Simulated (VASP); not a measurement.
# Which face does Rh expose?, part 4 of 5

Which face of Rh is cheapest, and which holds its electrons hardest?

VASP 6.6.1; PBE; plane waves and PAW (Rh).

So far. Step 5 (Potential and states of the slab, 7 atoms, face Rh(111)): The vacuum level lies 5.15 eV above the Fermi level at the upper face; both faces agree, as the slab has next to no dipole. Step 6 (Relaxing the slab, 7 atoms, face Rh(100)): The run ended after 9 ionic steps, 0.047 eV below its first step, once the forces on the free atoms met EDIFFG = -0.03.

## 7. Vacuum level and density of states, 7 atoms, face Rh(100)

Contents of INCAR:

```
SYSTEM = Rh
PREC = Normal
ENCUT = 320
EDIFF = 1E-06
NELM = 120
ISMEAR = 1
SIGMA = 0.15
LREAL = .FALSE.
ALGO = Fast
GGA = PE
NBANDS = 39
LASPH = .TRUE.
LORBIT = 11
LWAVE = .FALSE.
LCHARG = .TRUE.
KPAR = 4
IDIPOL = 3
LDIPOL = .TRUE.
DIPOL = 0.5 0.5 0.5
LVHAR = .TRUE.
LVACPOTAV = .TRUE.
NEDOS = 1500
```

Contents of POSCAR:

```
Rh
1.0
    2.7034007371      0.0000000000      0.0000000000
    0.0000000000      2.7034007371      0.0000000000
    0.0000000000      0.0000000000     26.4695579610
Rh
7
Direct
    0.0000000000      0.0000000000      0.2857019699
    0.5000000000      0.5000000000      0.3549762544
    0.0000000000      0.0000000000      0.4273256705
    0.5000000000      0.5000000000      0.5000000000
    0.0000000000      0.0000000000      0.5726743295
    0.5000000000      0.5000000000      0.6450237456
    0.0000000000      0.0000000000      0.7142980301
```

Contents of KPOINTS:

```
Automatic mesh
0
Gamma
11 11 1
0 0 0
```

The projector-augmented-wave data sets are Rh (PBE family, release 64).

On the command line:

```bash
> mpirun -np 4 vasp_std
```

The program printed:

```text
[... set-up lines as in an earlier step ...]
 entering main loop
       N       E                     dE             d eps       ncg     rms          rms(c)
DAV:   1     0.306576274008E+03    0.30658E+03   -0.22771E+04  1654   0.977E+02
DAV:   2    -0.359092796036E+02   -0.34249E+03   -0.31969E+03  1891   0.260E+02
DAV:   3    -0.516097969450E+02   -0.15701E+02   -0.14540E+02  2297   0.507E+01
DAV:   4    -0.521873619406E+02   -0.57756E+00   -0.56616E+00  1998   0.935E+00
DAV:   5    -0.522151400009E+02   -0.27778E-01   -0.27562E-01  2356   0.182E+00    0.250E+01
RMM:   6    -0.496404975187E+02    0.25746E+01   -0.87516E+00  1676   0.166E+01    0.123E+01
RMM:   7    -0.881990716202E+02   -0.38559E+02   -0.47130E+01  2412   0.226E+01    0.447E+01
RMM:   8    -0.598041060679E+02    0.28395E+02   -0.10957E+01  1850   0.122E+01    0.278E+01
RMM:   9    -0.529532404181E+02    0.68509E+01   -0.65253E+00  1772   0.101E+01    0.202E+01
RMM:  10    -0.491892674824E+02    0.37640E+01   -0.47734E+00  1873   0.692E+00    0.745E+00
RMM:  11    -0.493500961047E+02   -0.16083E+00   -0.11127E+00  1834   0.373E+00    0.788E+00
RMM:  12    -0.488156368098E+02    0.53446E+00   -0.33869E-01  1738   0.170E+00    0.334E+00
RMM:  13    -0.487649013730E+02    0.50735E-01   -0.76028E-02  1913   0.751E-01    0.199E+00
RMM:  14    -0.487689852502E+02   -0.40839E-02   -0.21156E-02  1965   0.396E-01    0.197E+00
RMM:  15    -0.487596349139E+02    0.93503E-02   -0.67924E-02  2151   0.666E-01    0.150E+00
RMM:  16    -0.487417405572E+02    0.17894E-01   -0.65851E-03  1801   0.327E-01    0.125E-01
RMM:  17    -0.487417629690E+02   -0.22412E-04   -0.12839E-03  1911   0.119E-01    0.137E-01
RMM:  18    -0.487420060280E+02   -0.24306E-03   -0.28731E-04  1963   0.568E-02    0.212E-01
RMM:  19    -0.487417084477E+02    0.29758E-03   -0.64732E-04  2009   0.692E-02    0.975E-02
RMM:  20    -0.487416508371E+02    0.57611E-04   -0.47357E-05  1906   0.249E-02    0.311E-02
RMM:  21    -0.487416849185E+02   -0.34081E-04   -0.49278E-05  1891   0.255E-02    0.359E-02
RMM:  22    -0.487416940090E+02   -0.90905E-05   -0.13573E-05  1584   0.112E-02    0.145E-02
RMM:  23    -0.487417157691E+02   -0.21760E-04   -0.69012E-06  1331   0.712E-03    0.331E-03
RMM:  24    -0.487417413931E+02   -0.25624E-04   -0.26276E-06  1118   0.461E-03    0.830E-03
RMM:  25    -0.487417708073E+02   -0.29414E-04   -0.19252E-06  1001   0.410E-03    0.214E-03
RMM:  26    -0.487417834885E+02   -0.12681E-04   -0.63351E-07   867   0.242E-03    0.224E-03
RMM:  27    -0.487417918496E+02   -0.83611E-05   -0.72364E-07   773   0.206E-03    0.890E-04
RMM:  28    -0.487417932703E+02   -0.14208E-05   -0.16693E-07   391   0.134E-03    0.724E-04
RMM:  29    -0.487417936828E+02   -0.41245E-06   -0.76478E-08   258   0.117E-03
 [... a notice as in an earlier step ...]

   1 F= -.48741794E+02 E0= -.48740985E+02  d E =-.242625E-02
```

Wall time 26 s (4 MPI ranks of Intel Xeon Platinum 8259CL at 2.50GHz (Skylake/Cascade Lake), shared host); peak memory 0.69 GiB; 99 s of CPU time.

From OUTCAR (step 7):

```text
   NELECT =      63.0000    total number of electrons

 dipolmoment           0.000000      0.000000      0.000000 electrons x Angstroem

 E-fermi :   3.3123

 k-point     1 :       0.0000    0.0000    0.0000
  band No.  band energies     occupation
    ...
     29       2.5110      2.00000
     30       2.8329      2.00006
     31       3.0643      2.04123
     32       3.0643      2.04123
     33       3.2107      1.90347
     34       3.5914     -0.02442
     35       3.7663     -0.00016
     36       3.7663     -0.00016
     37       3.8531     -0.00000
     38       3.8637     -0.00000
    ...

  Total       -2.6770106     -2.6770106     -0.9991176      0.0000000      0.0000000      0.0000000
  in kB      -22.1714002    -22.1714002     -8.2748408      0.0000000      0.0000000      0.0000000
  external PRESSURE =     -17.5392137 kB  Pullay stress =       0.0000000 kB

 POSITION                                       TOTAL-FORCE (eV/Angst)
 -----------------------------------------------------------------------------------
      0.00000      0.00000      7.56240         0.000000     -0.000000      0.010505
      1.35170      1.35170      9.39606        -0.000000      0.000000      0.031961
      0.00000      0.00000     11.31112         0.000000      0.000000      0.021224
      1.35170      1.35170     13.23478        -0.000000      0.000000     -0.000000
      0.00000      0.00000     15.15844        -0.000000     -0.000000     -0.021224
      1.35170      1.35170     17.07349        -0.000000      0.000000     -0.031961
      0.00000      0.00000     18.90715        -0.000000     -0.000000     -0.010505
 -----------------------------------------------------------------------------------
    total drift:                                0.000000      0.000000      0.000000

  FREE ENERGIE OF THE ION-ELECTRON SYSTEM (eV)
  ---------------------------------------------------
  free  energy   TOTEN  =       -48.7417936828 eV

  energy  without entropy=      -48.7393674330  energy(sigma->0) =      -48.74098493

 vacuum level on the upper side and lower side of the slab         8.337         8.337

[... 8 parts as in an earlier step ...]

[... 9 further parts left out ...]
```

This step gave:

* electronic cycles: 29
* vacuum levels: 8.337, 8.337 eV
* work functions of the upper and lower face: 5.025, 5.025 eV

Zero at the Fermi level. Table of planar average of the electrostatic potential by height:

| height (Å) | planar average of the electrostatic potential (eV) |
| --- | --- |
| 0.0 | 5.03 |
| 0.5 | 5.03 |
| 1.0 | 5.03 |
| 1.5 | 5.03 |
| 2.0 | 5.03 |
| 2.5 | 5.03 |
| 3.0 | 5.02 |
| 3.5 | 5.02 |
| 4.0 | 5.02 |
| 4.5 | 5.01 |
| 5.0 | 4.96 |
| 5.5 | 4.79 |
| 6.0 | 4.14 |
| 6.5 | 1.82 |
| 7.0 | -9.07 |
| 7.5 | -17.7 |
| 8.0 | -12.7 |
| 8.5 | -4.59 |
| 9.0 | -14.0 |
| 9.5 | -17.9 |
| 10.0 | -9.12 |
| 10.5 | -4.61 |
| 11.0 | -15.4 |
| 11.5 | -17.1 |
| 12.0 | -7.00 |
| 12.5 | -5.96 |
| 13.0 | -16.5 |
| 13.5 | -16.0 |
| 14.0 | -5.29 |
| 14.5 | -7.73 |
| 15.0 | -17.4 |
| 15.5 | -14.8 |
| 16.0 | -4.15 |
| 16.5 | -9.88 |
| 17.0 | -18.1 |
| 17.5 | -13.3 |
| 18.0 | -4.62 |
| 18.5 | -13.4 |
| 19.0 | -17.5 |
| 19.5 | -8.26 |
| 20.0 | 2.08 |
| 20.5 | 4.21 |
| 21.0 | 4.80 |
| 21.5 | 4.96 |
| 22.0 | 5.01 |
| 22.5 | 5.02 |
| 23.0 | 5.02 |
| 23.5 | 5.03 |
| 24.0 | 5.03 |
| 24.5 | 5.03 |
| 25.0 | 5.03 |
| 25.5 | 5.03 |
| 26.0 | 5.03 |

Density of states in the PAW spheres, an atom over height of the layer and energy from the Fermi level.

Ten even steps from '0' (0.00 states/eV) to '9' (2.32 states/eV), each cell a mean:
```
7888887
7656567
8545458
8555558
8575758
7456547
8456548
7666667
7998997
4566654
4555554
4544454
4645464
5856585
2876782
1665661
0222220
0000000
0000000
0000000
0000000
0000000
```
Columns: height of the layer (Å) from 7.6 to 18.9 (not evenly spaced); rows upwards: energy from the Fermi level (eV) from -7.9 to 0.5.

Valence density in the ca plane at fractional y = 0.000, with atoms of Rh within 0.2 Å of it. It is the smooth field of the valence electrons, not physical close to the nuclei.

Ten even steps from '0' (0.0 e/Å³) to '9' (4.2 e/Å³), each cell a mean:
```
73100001477410000026862000002587310000000000
32000001244210000013431000001343100000000000
11000000111100000001110000000111000000000000
00000000000000000000000000000000000000000000
10000000011000000001100000000011000000000000
21000000122100000012321000001232100000000000
52100001366310000025642000002465200000000000
84100002599510000137973100002698410000000000
```
Columns run along c (16.0 Å, from fractional 0.30 to 0.90 of the cell), rows up along a (2.7 Å). Atoms in or near the plane, at fractional coordinates: Rh at (0.43, 0.00), Rh at (0.57, 0.00), Rh at (0.71, 0.00).

The map of layer states is cut here 0.5 eV above the Fermi level, so it leaves out the states above that.

The vacuum level lies 5.02 eV above the Fermi level at the upper face; both faces agree, as the slab has next to no dipole.

The program found no field-free point at its default tolerance, but its printed level agrees with the flat part of the planar average.

On this mesh the fine structure of the density of states is sampling noise, and high empty states may be cut by the number of bands.

## 8. Relaxing the slab, 9 atoms, face Rh(110)

System of this step: Rh(110). The cell holds 9 atoms: 9 Rh. Cell: a = 3.823 Å, b = 2.703 Å, c = 25.814 Å, α = 90.0°, β = 90.0°, γ = 90.0°. It derives from Rh. 9 layers of fcc Rh, cut at this functional's lattice. Vacuum lies along c.

Contents of INCAR:

```
SYSTEM = Rh
PREC = Normal
ENCUT = 320
EDIFF = 1E-05
NELM = 120
ISMEAR = 1
SIGMA = 0.15
LREAL = .FALSE.
ALGO = Fast
GGA = PE
NBANDS = 50
LASPH = .TRUE.
LORBIT = 11
LWAVE = .FALSE.
LCHARG = .FALSE.
KPAR = 4
IBRION = 2
NSW = 40
ISIF = 2
EDIFFG = -0.03
POTIM = 0.4
MAXMIX = 40
```

Contents of POSCAR:

```
Rh
1.0
    3.8231859870      0.0000000000      0.0000000000
    0.0000000000      2.7034007371      0.0000000000
    0.0000000000      0.0000000000     25.8136029486
Rh
9
Direct
    0.0000000000      0.0000000000      0.2905444900
    0.5000000000      0.5000000000      0.3429083600
    0.0000000000      0.0000000000      0.3952722400
    0.5000000000      0.5000000000      0.4476361200
    0.0000000000      0.0000000000      0.5000000000
    0.5000000000      0.5000000000      0.5523638800
    0.0000000000      0.0000000000      0.6047277600
    0.5000000000      0.5000000000      0.6570916400
    0.0000000000      0.0000000000      0.7094555100
```

Contents of KPOINTS:

```
Automatic mesh
0
Gamma
8 11 1
0 0 0
```

On the command line:

```bash
> mpirun -np 4 vasp_std
```

The program printed:

```text
[banner, memory and clock lines left out]
running    4 mpi-ranks, on    1 nodes
[...]
LDA part: xc-table for (Slater+PW92), standard interpolation
 POSCAR, INCAR and KPOINTS ok, starting setup
[...]
entering main loop
       N       E                     dE             d eps       ncg     rms          rms(c)
DAV:   1     0.393474612854E+03    0.39347E+03   -0.28983E+04  3040   0.975E+02
DAV:   2    -0.425942988634E+02   -0.43607E+03   -0.40794E+03  3400   0.257E+02
DAV:   3    -0.655917511423E+02   -0.22997E+02   -0.21195E+02  3988   0.528E+01
DAV:   4    -0.667317464181E+02   -0.11400E+01   -0.10851E+01  3934   0.109E+01
[...]
RMM:  26    -0.622284392418E+02   -0.25414E-04   -0.18627E-06   942   0.399E-03    0.255E-03
RMM:  27    -0.622284542541E+02   -0.15012E-04   -0.99973E-07   817   0.363E-03    0.233E-03
RMM:  28    -0.622284612736E+02   -0.70195E-05   -0.71533E-07   584   0.323E-03
   1 F= -.62228461E+02 E0= -.62229306E+02  d E =-.622285E+02
[... from here on, the cycles between the ionic steps are left out ...]
   2 F= -.62317029E+02 E0= -.62317533E+02  d E =-.885680E-01
   3 F= -.62351089E+02 E0= -.62351307E+02  d E =-.122628E+00
   4 F= -.62354447E+02 E0= -.62354711E+02  d E =-.335804E-02
   5 F= -.62356760E+02 E0= -.62357106E+02  d E =-.567098E-02
   6 F= -.62359111E+02 E0= -.62359406E+02  d E =-.235042E-02
   7 F= -.62360025E+02 E0= -.62360298E+02  d E =-.326474E-02
   8 F= -.62360809E+02 E0= -.62361023E+02  d E =-.404862E-02
   9 F= -.62361494E+02 E0= -.62361694E+02  d E =-.685065E-03
 trial-energy change:   -0.000685  1 .order   -0.000570   -0.001028   -0.000112
 step:   2.3444(harm=  2.4640)  dis= 0.00708  next Energy=   -62.361498 (dE=-0.689E-03)
 reached required accuracy - stopping structural energy minimisation
```

Run time: 3.2 min. Hardware: 4 MPI ranks; peak memory 1 GiB; 13 min of CPU time.

From OUTCAR (step 8):

```text
  Total       -2.5745765     -3.7713067     -0.8353318      0.0000000      0.0000000      0.0000000
  in kB      -15.4607978    -22.6473792     -5.0163185      0.0000000      0.0000000      0.0000000
  external PRESSURE =     -14.3748318 kB  Pullay stress =       0.0000000 kB

 POSITION                                       TOTAL-FORCE (eV/Angst)
 -----------------------------------------------------------------------------------
      0.00000      0.00000      7.61444        -0.000000      0.000000     -0.005999
      1.91159      1.35170      8.83725        -0.000000      0.000000      0.013499
      0.00000      0.00000     10.20022        -0.000000      0.000000     -0.003329
      1.91159      1.35170     11.58034        -0.000000      0.000000     -0.008221
      0.00000      0.00000     12.90680        -0.000000      0.000000      0.000000
      1.91159      1.35170     14.23326         0.000000      0.000000      0.008221
      0.00000      0.00000     15.61338        -0.000000     -0.000000      0.003329
      1.91159      1.35170     16.97635        -0.000000      0.000000     -0.013499
      0.00000      0.00000     18.19916        -0.000000      0.000000      0.005999
 -----------------------------------------------------------------------------------
    total drift:                               -0.000000      0.000000      0.000000

  FREE ENERGIE OF THE ION-ELECTRON SYSTEM (eV)
  ---------------------------------------------------
  free  energy   TOTEN  =       -62.3614938185 eV

  energy  without entropy=      -62.3620954087  energy(sigma->0) =      -62.36169435

[... 1 part as in an earlier step ...]

[... 3 further parts left out ...]
[key lines of the parts left out:]
E-fermi :   3.0152
```

The run keeps the 8 symmetry operations of its start, so it cannot find a distortion of lower symmetry.

Relaxation path:

| step | energy less that of the first step (eV) | largest force (eV/Å) |
| --- | --- | --- |
| 1 | 0.0000 | 0.9532 |
| 2 | -0.0886 | 0.5912 |
| 3 | -0.1226 | 0.1213 |
| 4 | -0.1260 | 0.0959 |
| 5 | -0.1283 | 0.1200 |
| 6 | -0.1306 | 0.0697 |
| 7 | -0.1316 | 0.0522 |
| 8 | -0.1323 | 0.0585 |
| 9 | -0.1330 | 0.0135 |

The atoms that moved most (Å):

| atom | dx | dy | dz | length |
| --- | --- | --- | --- | --- |
| Rh1 | 0.000 | 0.000 | 0.114 | 0.114 |
| Rh9 | 0.000 | 0.000 | -0.114 | 0.114 |
| Rh6 | 0.000 | 0.000 | -0.025 | 0.025 |
| Rh4 | 0.000 | 0.000 | 0.025 | 0.025 |
| Rh8 | 0.000 | 0.000 | 0.014 | 0.014 |
| Rh2 | 0.000 | 0.000 | -0.014 | 0.014 |

Final coordinates:

```xyz
9
Lattice="3.8232 0.0000 0.0000 0.0000 2.7034 0.0000 0.0000 0.0000 25.8136" Properties=species:S:1:pos:R:3
Rh    0.0000    0.0000    7.6144
Rh    1.9116    1.3517    8.8373
Rh    0.0000    0.0000   10.2002
Rh    1.9116    1.3517   11.5803
Rh    0.0000    0.0000   12.9068
Rh    1.9116    1.3517   14.2333
Rh    0.0000    0.0000   15.6134
Rh    1.9116    1.3517   16.9764
Rh    0.0000    0.0000   18.1992
```

The run ended after 9 ionic steps, 0.133 eV below its first step, once the forces on the free atoms met EDIFFG = -0.03.

(Part 4 of 5 ends here.)

[Lines on the potential files, build, host, timing and source positions are cut from VASP's logs without a mark.]

[Logs are printed without paths, hosts, clocks, repeated set-up lines and the standing remarks that a program may print on its own settings, such as how far it seeks lower states.]

[Hosts, paths, dates, database ids (printed as entryN), source tags and the programs' standing remarks are cut or masked in the printed files.]

[Runs that stopped without an error message from VASP are left out.]

[In band tables of VASP the shares of atoms and orbitals are scaled to a sum of 1 inside the atoms' spheres.]
